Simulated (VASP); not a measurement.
# MgO (P6_3mc) in VASP: notebook, part 2 of 2

VASP 6.6.1.

**4. Single point, LDA**

Input file INCAR:

```
SYSTEM = MgO
ALGO = Normal ; EDIFF = 1E-6
ENCUT = 520 ; ISIF = 2
ISMEAR = -5 ; LASPH = .TRUE.
LCHARG = .FALSE. ; LREAL = .FALSE.
LWAVE = .FALSE. ; NBANDS = 16
NELM = 60 ; PREC = Accurate
SIGMA = 0.05
```

Input file KPOINTS:

```
k-points
0
G
  9 9 6
  0 0 0
```

Input file POSCAR:

```
MgO
1.0
    3.3077869865      0.0000000000      0.0000000000
   -1.6538934933      2.8646275606      0.0000000000
    0.0000000000      0.0000000000      4.9828816700
Mg O
2 2
Direct
    0.3333333333      0.6666666667      0.0021597400
    0.6666666667      0.3333333333      0.5021597400
    0.3333333333      0.6666666667      0.4024402600
    0.6666666667      0.3333333333      0.9024402600
```

Run with:

```bash
$ cat potpaw_LDA.64/Mg/POTCAR potpaw_LDA.64/O/POTCAR > POTCAR
$ mpirun -np 1 vasp_std > vasp.out
```

Run time: 16 s. Hardware: 1 thread of Intel Xeon Platinum 8559C (Emerald Rapids), shared host; peak memory 0.17 GiB.

The run converged. Its results:

```
Free energy            : -26.2284 eV
Pressure               : -5.4 GPa
Largest force          : 0.048 eV/Å
Band gap on the k mesh : 3.36 eV, direct
```

Forces on the atoms (eV/Å):
```
Mg   0.000  0.000  0.048
Mg   0.000  0.000  0.048
O    0.000  0.000 -0.048
O    0.000  0.000 -0.048
```

Stress tensor (GPa, compression positive):
```
-5.62  0.00  0.00
 0.00 -5.62  0.00
 0.00  0.00 -4.92
```

Levels at points of the mesh, in eV from the valence-band top:
```csv
k point,band 6,band 7,band 8,band 9,band 10,band 11
"(0.00, 0.00, 0.00)",-0.45,-0.45,0.00,3.36,8.31,10.16
"(0.00, 0.00, 0.50)",-0.63,-0.63,-0.63,5.86,5.86,12.96
```

A k mesh can miss the band edges. Expect the measured gap to be larger: semilocal functionals such as LDA lack the derivative discontinuity.

**5. Single point, LDA**

Input file INCAR:

```
SYSTEM = MgO
  PREC = Accurate
  ENCUT = 600
  EDIFF = 1E-6
  ISMEAR = 0
  SIGMA = 0.05
  LREAL = .False.
  LASPH = .True.
  NELM = 120
  ALGO = Normal
  ISIF = 2
  LWAVE = .False.
  LCHARG = .False.
  GGA = CA
  NBANDS = 24
  GGA_COMPAT = .False.
```

Input file KPOINTS:

```
regular mesh
0
Gamma
  9 9 6
  0 0 0
```

POSCAR is that of step 4.

Potentials or basis: VASP PAW LDA potentials, release 64 (Mg_sv, O).

Run with:

```bash
$ cat potpaw_LDA.64/Mg_sv/POTCAR potpaw_LDA.64/O/POTCAR > POTCAR
$ mpirun -np 1 vasp_std > vasp.out
```

OUTCAR:

```text
SYSTEM = MgO
   PREC = Accurate
   ENCUT = 600
   EDIFF = 1E-6
   ISMEAR = 0
   LREAL = .False.
   LASPH = .True.
   NELM = 120
   ISIF = 2
   GGA = CA

 ion  position               nearest neighbor table
   1  0.333  0.667  0.002-   4 1.97   4 1.97   4 1.97   3 1.99
   2  0.667  0.333  0.502-   3 1.97   3 1.97   3 1.97   4 1.99
   3  0.333  0.667  0.402-   2 1.97   2 1.97   2 1.97   1 1.99
   4  0.667  0.333  0.902-   1 1.97   1 1.97   1 1.97   2 1.99

  LATTYP: Found a hexagonal cell.
 ALAT       =     3.3077869865
 C/A-ratio  =     1.5064094787

  Lattice vectors:

 A1 = (   3.3077869865,   0.0000000000,   0.0000000000)
 A2 = (  -1.6538934933,   2.8646275606,   0.0000000000)
 A3 = (   0.0000000000,   0.0000000000,   4.9828816700)

Analysis of symmetry for initial positions (statically):
=====================================================================
 Subroutine PRICEL returns:
 Original cell was already a primitive cell.

 Routine SETGRP: Setting up the symmetry group for a
 hexagonal supercell.

 Subroutine GETGRP returns: Found 12 space group operations
 (whereof  6 operations were pure point group operations)
 out of a pool of 24 trial point group operations.

The static configuration has the point symmetry C_3v.
 The point group associated with its full space group is C_6v.

Analysis of symmetry for dynamics (positions and initial velocities):
=====================================================================
 Subroutine PRICEL returns:
 Original cell was already a primitive cell.

 Routine SETGRP: Setting up the symmetry group for a
 hexagonal supercell.

 Subroutine GETGRP returns: Found 12 space group operations
 (whereof  6 operations were pure point group operations)
 out of a pool of 24 trial point group operations.
[... 121 lines left out ...]
   ISMEAR =     0;   SIGMA  =   0.05  broadening in eV -4-tet -1-fermi 0-gaus
   EFERMI_NEDOS =   21; number of points for ismear=-14 and -15
   IALGO  =     38    algorithm
   IMIX   =      4    mixing-type and parameters
     AMIX     =   0.40;   BMIX     =  1.00
     AMIX_MAG =   1.60;   BMIX_MAG =  1.00
  volume/ion in A,a.u.               =      11.80        79.66
  Fermi-wavevector in a.u.,A,eV,Ry     =   1.438013  2.717450 28.135224  2.067881
  Thomas-Fermi vector in A             =   2.557027
   LORBIT       =      0    0 simple, 1 ext, 2 COOP (PROOUT), +10 PAW based schemes
   GGA     = CA    functional components
   LHFCALC =     F    Hartree Fock is set to
   AEXX    =    0.0000 exact exchange contribution
   IVDW    =     0    specifies the selected vdW correction
   LEPSILON=     F    determine dielectric tensor
   LRPA    =     F    only Hartree local field effects (RPA)
 non-spin polarized calculation
 Gauss-broadening in eV      SIGMA  =   0.05
  energy-cutoff  :      600.00
  volume of cell :       47.22
 maximum number of plane-waves:      1604
 NGX is ok and might be reduce to    28
   NGX = 13   NGY = 13   NGZ = 19

 number of electron      31.9999969 magnetization

 Free energy of the ion-electron system (eV)
  ---------------------------------------------------
  ext. energy  EPLUGINS =         0.00000000
  ---------------------------------------------------
  free energy    TOTEN  =       -25.91160742 eV

  energy without entropy =      -25.91160742  energy(sigma->0) =      -25.91160742

 E-fermi :   1.0610     XC(G=0): -10.5395

 val. band max:        0.5875319424   @ k =   0.0000   0.0000   0.0000
 cond. band min:       3.9599921084   @ k =   0.0000   0.0000   0.0000
 fundamental gap:      3.3724601661
 Fermi energy:         1.0609973588

 k-point     1 :       0.0000    0.0000    0.0000
  band No.  band energies     occupation
      1     -70.3104      2.00000
      2     -70.3058      2.00000
      3     -37.8587      2.00000
      4     -37.8080      2.00000
      5     -37.8040      2.00000
      6     -37.8040      2.00000
[... 637 lines left out ...]
     23      13.7986      0.00000
     24      17.5927      0.00000

 [... further k-points ...]

------------------------ aborting loop because EDIFF is reached ----------------------------------------

  FORCE on cell =-STRESS in cart. coord.  units (eV):
  Direction    XX          YY          ZZ          XY          YZ          ZX
  --------------------------------------------------------------------------------------
  -------------------------------------------------------------------------------------
  Total       -1.2180016     -1.2180016     -1.1232497      0.0000000     -0.0000000      0.0000000
  in kB      -41.3306435    -41.3306435    -38.1154109      0.0000000     -0.0000000      0.0000000
  external PRESSURE =     -40.2588993 kB  Pullay stress =       0.0000000 kB

 VOLUME and BASIS-vectors are now :
 -----------------------------------------------------------------------------
  energy-cutoff  :      600.00
  volume of cell :       47.22
      direct lattice vectors                 reciprocal lattice vectors
     3.307786987  0.000000000  0.000000000     0.302316928  0.174542760  0.000000000
    -1.653893493  2.864627561  0.000000000     0.000000000  0.349085519  0.000000000
     0.000000000  0.000000000  4.982881670     0.000000000  0.000000000  0.200687086

 POSITION                                       TOTAL-FORCE (eV/Angst)
 -----------------------------------------------------------------------------------
     -0.00000      1.90975      0.01076        -0.000000      0.000000      0.032325
      1.65389      0.95488      2.50220         0.000000      0.000000      0.032325
     -0.00000      1.90975      2.00531         0.000000     -0.000000     -0.032325
      1.65389      0.95488      4.49675        -0.000000      0.000000     -0.032325
 -----------------------------------------------------------------------------------
    total drift:                               -0.000001     -0.000000      0.006105

  FREE ENERGIE OF THE ION-ELECTRON SYSTEM (eV)
  ---------------------------------------------------
  free  energy   TOTEN  =       -25.9116074186 eV

  energy  without entropy=      -25.9116074186  energy(sigma->0) =      -25.91160742
```

OSZICAR:

```text
N       E                     dE             d eps       ncg     rms          rms(c)
DAV:   1     0.358760401281E+03    0.35876E+03   -0.22586E+04  2408   0.169E+03
DAV:   2     0.450564262667E+01   -0.35425E+03   -0.34189E+03  2680   0.502E+02
DAV:   3    -0.273213515108E+02   -0.31827E+02   -0.31194E+02  3816   0.117E+02
DAV:   4    -0.301219219175E+02   -0.28006E+01   -0.27962E+01  2520   0.336E+01
DAV:   5    -0.302265881930E+02   -0.10467E+00   -0.10466E+00  2840   0.503E+00    0.130E+01
DAV:   6    -0.260793017227E+02    0.41473E+01   -0.11769E+01  2328   0.211E+01    0.444E+00
DAV:   7    -0.259801790725E+02    0.99123E-01   -0.48066E-01  2496   0.471E+00    0.246E+00
DAV:   8    -0.259134786180E+02    0.66700E-01   -0.12401E-01  2760   0.288E+00    0.396E-01
DAV:   9    -0.259113378916E+02    0.21407E-02   -0.72786E-03  2816   0.619E-01    0.116E-01
DAV:  10    -0.259116178230E+02   -0.27993E-03   -0.80291E-04  3024   0.188E-01    0.300E-02
DAV:  11    -0.259116133093E+02    0.45137E-05   -0.41074E-05  2944   0.569E-02    0.236E-02
DAV:  12    -0.259116075613E+02    0.57480E-05   -0.13932E-05  2760   0.397E-02    0.438E-03
DAV:  13    -0.259116074186E+02    0.14271E-06   -0.92677E-07  1728   0.799E-03
   1 F= -.25911607E+02 E0= -.25911607E+02  d E =-.663022E-43
```

Wall time 46 s (1 thread of Intel Xeon Platinum 8259CL at 2.50GHz (Skylake/Cascade Lake), shared host); peak memory 0.18 GiB.

What came out:

```
Free energy            : -25.9116 eV
Pressure               : -4.0 GPa
Largest force          : 0.032 eV/Å
Band gap on the k mesh : 3.37 eV, direct
```

Forces on the atoms (eV/Å):
```
Mg   0.000  0.000  0.032
Mg   0.000  0.000  0.032
O    0.000  0.000 -0.032
O    0.000  0.000 -0.032
```

Levels at points of the mesh, in eV from the valence-band top:
| k point | band 14 | band 15 | band 16 | band 17 | band 18 | band 19 |
| --- | --- | --- | --- | --- | --- | --- |
| (0.00, 0.00, 0.00) | -0.45 | -0.45 | 0.00 | 3.37 | 8.34 | 10.17 |
| (0.00, 0.00, 0.50) | -0.63 | -0.63 | -0.63 | 5.87 | 5.87 | 12.98 |

Caveat: the cutoff is under 1.25 times the usual one of these potentials, so pressure, stress and relaxed cells hold a basis-set (Pulay) error.

**6. Single point, LDA**

Input file INCAR:

```
ALGO     = Normal         # electronic algorithm
EDIFF    = 1E-6           # SCF threshold, eV
ENCUT    = 600            # plane-wave cutoff, eV
GGA      = CA             # functional
GGA_COMPAT= False        
ISIF     = 2              # what is computed and relaxed
ISMEAR   = 0              # smearing method
LASPH    = True           # aspherical terms in the spheres
LCHARG   = False          # write CHGCAR
LREAL    = False          # projectors in reciprocal space
LWAVE    = False          # write WAVECAR
NBANDS   = 24             # bands
NELM     = 120            # most SCF steps
PREC     = Accurate       # precision mode
SIGMA    = 0.05           # smearing width, eV
```

Input file KPOINTS:

```
k-points
0
Gamma
  9 9 6
```

POSCAR is that of step 5.

Potentials or basis: VASP PAW LDA potentials, release 64 (Mg_sv, O).

Run with:

```bash
$ cat potpaw_LDA.64/Mg_sv/POTCAR potpaw_LDA.64/O/POTCAR > POTCAR
$ mpirun -np 1 vasp_std > vasp.out
```

Wall time 40 s (1 thread of Intel Xeon Platinum 8488C (Sapphire Rapids), shared host); peak memory 0.18 GiB.

Results (log left out):

```
Free energy            : -25.9116 eV
Pressure               : -4.0 GPa
Largest force          : 0.032 eV/Å
Band gap on the k mesh : 3.37 eV, direct
```

Forces in eV/Å, atoms in the order of the input:
```
Mg   0.000  0.000  0.032
Mg   0.000  0.000  0.032
O    0.000  0.000 -0.032
O    0.000  0.000 -0.032
```

Stress tensor (GPa, compression positive):
```
-4.13  0.00  0.00
 0.00 -4.13  0.00
 0.00  0.00 -3.81
```

Levels at points of the mesh, in eV from the valence-band top:
| k point | band 14 | band 15 | band 16 | band 17 | band 18 | band 19 |
| --- | --- | --- | --- | --- | --- | --- |
| (0.00, 0.00, 0.00) | -0.45 | -0.45 | 0.00 | 3.37 | 8.34 | 10.17 |
| (0.00, 0.00, 0.50) | -0.63 | -0.63 | -0.63 | 5.87 | 5.87 | 12.98 |

Caveat: the cutoff is under 1.25 times the usual one of these potentials, so pressure, stress and relaxed cells hold a basis-set (Pulay) error. A k mesh can miss the band edges.

**7. Summary**

```csv
potentials or basis,cutoff (eV),smearing,second run,gap on the mesh (eV),pressure (GPa),largest force (eV/Å)
"VASP PAW LDA potentials, release 64 (Mg, O)",520,gaussian 0.05 eV,-,3.36,-5.4,0.05
"VASP PAW LDA potentials, release 64 (Mg, O)",520,tetrahedron,-,3.36,-5.4,0.05
"VASP PAW LDA potentials, release 64 (Mg_sv, O)",600,gaussian 0.05 eV,valence_matched,3.37,-4.0,0.03
```

Alike in all rows: task single point; level LDA; no spin polarisation; cell as given; k mesh 9 × 9 × 6.

Caveats: the cutoff is under 1.25 times the usual one of these potentials, so pressure, stress and relaxed cells hold a basis-set (Pulay) error (some runs).

Absolute energies hang on the potentials; compare differences alone.

Checking the settings:

There is a fault in the input of one of the VASP runs behind these results (MgO, LDA, 9×9×6 mesh, Mg_sv). ENCUT = 600 eV leaves little margin over the default cutoff (ENMAX) of the Mg_sv potential. An incomplete basis shows most in the stress, where it acts as a false pressure (Pulay stress), and so also in a relaxed cell. The usual choice for stresses is about 1.3 times the largest ENMAX.

So the calculation was run again with this line in the INCAR, and nothing else changed:

```
ENCUT = 650
```

|  | first run | second run |
| --- | --- | --- |
| pressure (GPa) | -4.03 | -4.34 |
| gap on the k mesh (eV) | 3.37 | 3.37 |
| largest force on an atom (eV/Å) | 0.032 | 0.030 |

With the change the pressure falls by 0.31 GPa. As far as this setting goes, the second run's values are the better ones. The other settings and the input cell are as before, and weren't tested.

Both runs used VASP 6.6.1, the later one in a build with local bug fixes that don't change this comparison. The second took 32 s on one core of an Intel Xeon 6975P-C, on a shared host.
